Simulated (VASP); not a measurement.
Write the native input for VASP 6.6.1 that does the following.

```yaml
Task: G0W0 quasiparticle levels
Functional: LDA
Potentials_or_basis: VASP PAW LDA potentials, release 64 (Pb_d_GW, S_GW)
Cutoff: 500 eV
k_mesh: 4 × 4 × 4
Occupations: gaussian, width 0.01 eV
Spin: no spin polarisation
Dipole_correction: no
GW_scheme: G0W0
GW_iterations: 1
Cutoff_of_the_response_function: 80
Frequency_points: 48
Empty_bands: 60
Further_INCAR_settings: ALGO = EVGW0; EDIFF = 1e-08; NBANDS = 71
```

PbS:

```
CELL_PARAMETERS angstrom
2.10051 1.21273 3.43019
-2.10051 1.21273 3.43019
0.00000 -2.42546 3.43019
ATOMIC_POSITIONS crystal
Pb 0.97814 0.97814 0.97814
S 0.47746 0.47746 0.47746
```

These files were run (other wordings do the same):

POSCAR

```
PbS
1.0
    2.1005109573      1.2127305666      3.4301898177
   -2.1005109573      1.2127305666      3.4301898177
    0.0000000000     -2.4254611333      3.4301898176
Pb S
1 1
Direct
    0.9781436759      0.9781436759      0.9781436759
    0.4774576541      0.4774576541      0.4774576541
```

INCAR.step1

```
  PREC = Accurate
  ENCUT = 500
  EDIFF = 1E-8
  ISMEAR = 0
  SIGMA = 0.01
  LREAL = F
  LASPH = T
  NELM = 80
  ALGO = Normal
  LWAVE = T
  LCHARG = F
  GGA = CA
```

INCAR.step2

```
  PREC = Accurate
  ENCUT = 500
  EDIFF = 1E-8
  ISMEAR = 0
  SIGMA = 0.01
  LREAL = F
  LASPH = T
  NELM = 1
  ALGO = Exact
  LWAVE = T
  LCHARG = F
  GGA = CA
  NBANDS = 71
  LOPTICS = T
  ISTART = 1
```

INCAR.step3

```
  PREC = Accurate
  ENCUT = 500
  EDIFF = 1E-8
  ISMEAR = 0
  SIGMA = 0.01
  LREAL = F
  LASPH = T
  ALGO = EVGW0
  LWAVE = F
  LCHARG = F
  GGA = CA
  NELMGW = 1
  NBANDS = 71
  ENCUTGW = 80.0
  NOMEGA = 48
  PRECFOCK = Fast
  ISTART = 1
  NBANDSGW = 19
```

KPOINTS

```
regular mesh
0
Gamma
  4 4 4
```

Potentials or basis: VASP PAW LDA potentials, release 64 (Pb_d_GW, S_GW).

Command:

```console
$ cat potpaw_LDA.64/Pb_d_GW/POTCAR potpaw_LDA.64/S_GW/POTCAR > POTCAR
$ cp INCAR.step1 INCAR
$ mpirun -np 1 vasp_std > vasp.out
$ cp INCAR.step2 INCAR
$ mpirun -np 1 vasp_std > vasp.out
$ cp INCAR.step3 INCAR
$ mpirun -np 1 vasp_std > vasp.out
```

It gave:

```
Band gap on the k mesh, mean-field level : 0.22 eV, direct
Quasiparticle gap                        : 1.15 eV
Least direct quasiparticle gap           : 1.15 eV
```

Caveat: the k points lie up to 0.46 Å⁻¹ apart; screening cutoff and mesh are small and nothing is extrapolated, so the quasiparticle values aren't converged; spin-orbit coupling is left out, which moves the levels of the heavy elements.

It took 6.6 min on 1 thread of Intel Xeon 6975P-C, with other jobs on the host, peak memory 0.73 GiB.

Checking the settings:

The output of the VASP run above holds a warning:

```
Automatic setting of frequency mesh for GW failed. Frequency mesh
properly not suitable for determining QP energies. Consider
increasing number of kpoints.
```

The frequency grid, with NOMEGA = 48 and OMEGAMAX left to VASP, is too coarse for a Kohn–Sham gap of 0.22 eV. The warning speaks of k-points, but it appears when OMEGAMAX/NOMEGA is more than about half the Kohn–Sham gap, and a denser frequency grid ends it on the same k mesh.

So the calculation was run again with these lines in the INCAR, and nothing else changed:

```
NOMEGA = 304
OMEGAMAX = 30
```

The warning no longer appears. A third run, with NOMEGA = 464, tests whether that is enough.

|  | first run | second run | third run |
| --- | --- | --- | --- |
| quasiparticle gap (eV) | 1.15 | 0.48 | 0.47 |

The coarse grid made the gap 0.67 eV wider than the second run's. Refining further moves it by only 0.01 eV, so about 0.47 eV is the value to keep from these settings. The k mesh, the bands and the response cutoff are unchanged, so this says nothing about their convergence.

All runs used VASP 6.6.1, the later ones in a build with local bug fixes that don't change this comparison. The second took 215 s on one core of an Intel Xeon 6975P-C, on a shared host.
